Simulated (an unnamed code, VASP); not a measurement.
Al3BSb2 in VASP and in the unnamed code

Contents of INCAR:

```
PREC = Accurate
ENCUT = 500
EDIFF = 1E-7
ISMEAR = 0
SIGMA = 0.2
LREAL = F
LASPH = T
NELM = 120
ALGO = Normal
ISIF = 3
LWAVE = F
LCHARG = F
GGA = PE
IBRION = 2
NSW = 36
EDIFFG = -0.08
GGA_COMPAT = F
NELMIN = 4
```

The input KPOINTS:

```
Automatic mesh
0
Gamma
  5 5 2
```

POSCAR

```
Al3BSb2
1.0
    3.3039297300      0.0000000000      0.0000000000
    0.0000000000      3.3039297300      0.0000000000
    0.0000000000      0.0000000000      9.8777859300
Al B Sb
3 1 2
Direct
    0.5000000000      0.5000000000      0.1837450000
    0.5000000000      0.5000000000      0.5000000000
    0.5000000000      0.5000000000      0.8162550000
    0.0000000000      0.0000000000      0.0000000000
    0.0000000000      0.0000000000      0.3342649900
    0.0000000000      0.0000000000      0.6657350100
```

Input for the unnamed code:

```yaml
crystal:
  lattice:
    - [3.30392973, 0.0, 0.0]
    - [0.0, 3.30392973, 0.0]
    - [0.0, 0.0, 9.87778593]
  atoms:
    - { symbol: Al, position: [0.5, 0.5, 0.183745] }
    - { symbol: Al, position: [0.5, 0.5, 0.5] }
    - { symbol: Al, position: [0.5, 0.5, 0.816255] }
    - { symbol: B, position: [0.0, 0.0, 0.0] }
    - { symbol: Sb, position: [0.0, 0.0, 0.33426499] }
    - { symbol: Sb, position: [0.0, 0.0, 0.66573501] }
basis:
  ecutwfc: 420
kpoints:
  mp_grid: { grid: [5, 5, 2] }
hamiltonian:
  xc: pbe
scf:
  occupations: { method: gaussian, width: 0.2 }
  lower_state_search: "off"
output:
  forces: true
  stress: true
  eigenvalues: true
relax:
  adjacent_minimum: "off"
  f_tol: 0.08
  max_steps: 16
  cell: { stress_tol: 0.8 }
```

Change from the starting cell: species swapped into the Al3Ni2Pt type (P4/mmm, No. 123).

Alike in both runs: task relaxation of cell and atoms; functional PBE; k mesh 5 × 5 × 2; occupations gaussian, width 0.2 eV; no spin polarisation.

|  | VASP | unnamed code |
| --- | --- | --- |
| version | VASP 6.6.1 | unnamed code |
| potentials or method | VASP PAW PBE potentials, release 64 (Al, B, Sb), cutoff 500 eV | scalar-relativistic, plane waves, PAW |
| valence electrons in the cell | 22 | 42 |

```csv
,VASP,unnamed code,unnamed code less VASP
"gap on the k mesh at the Fermi level, each at its own relaxed structure (eV)",none,none,-
relaxed volume (Å³/atom),18.64,18.47,-0.165
relaxed cell length with the largest relative difference (Å),10.942,10.891,-0.0505
```

A gap of «none» marks a metal or a gap that the smearing closes. VASP's potentials hold 22 valence electrons a cell and the unnamed code's 42, so a difference there can come from the potentials and not from the codes.

The k mesh is coarse, so the values compare programs but aren't converged. Neither program's run includes spin-orbit coupling.

Cost of the runs:

- unnamed code: 7.8 s of wall time on 1 thread of an AMD EPYC 9R45 (Zen 5), started by `dft run input.yaml --threads 1 --pin off --max-ram 2560MiB --backend cpu --events-out ev --progress --plain --runs-dir out`.

Each run was timed once on a shared host, so it is rough. The unnamed code's time covers its whole relaxation, of 9 steps. The unnamed code was a development build.

Follow-up:

The output of the VASP run above holds a warning:

```
Your highest band is occupied at some k-points! Unless you are
performing a calculation for an insulator or semiconductor, without
unoccupied bands, you have included TOO FEW BANDS!! Please increase
the parameter NBANDS in file INCAR to ensure that the highest band
is unoccupied at all k-points. It is always recommended to include
a few unoccupied bands to accelerate the convergence of
molecular-dynamics runs (even for insulators or semiconductors),
since the presence of unoccupied bands improves wavefunction
prediction and helps to suppress 'band-crossings'.
```

With 15 bands the highest one wasn't always empty. A run without an empty band can't tell whether further states should be occupied, and if they should, its results are off.

So the calculation was run again with this line in the INCAR, and nothing else changed:

```
NBANDS = 21
```

The warning no longer appears.

|  | first run | second run |
| --- | --- | --- |
| relaxed volume per atom (Å³) | 18.64 | 18.64 |
| relaxed length of the third cell vector (Å) | 10.942 | 10.942 |

Here the values hardly move, which could only be known by checking.

Both runs used VASP 6.6.1, the later one in a build with local bug fixes.
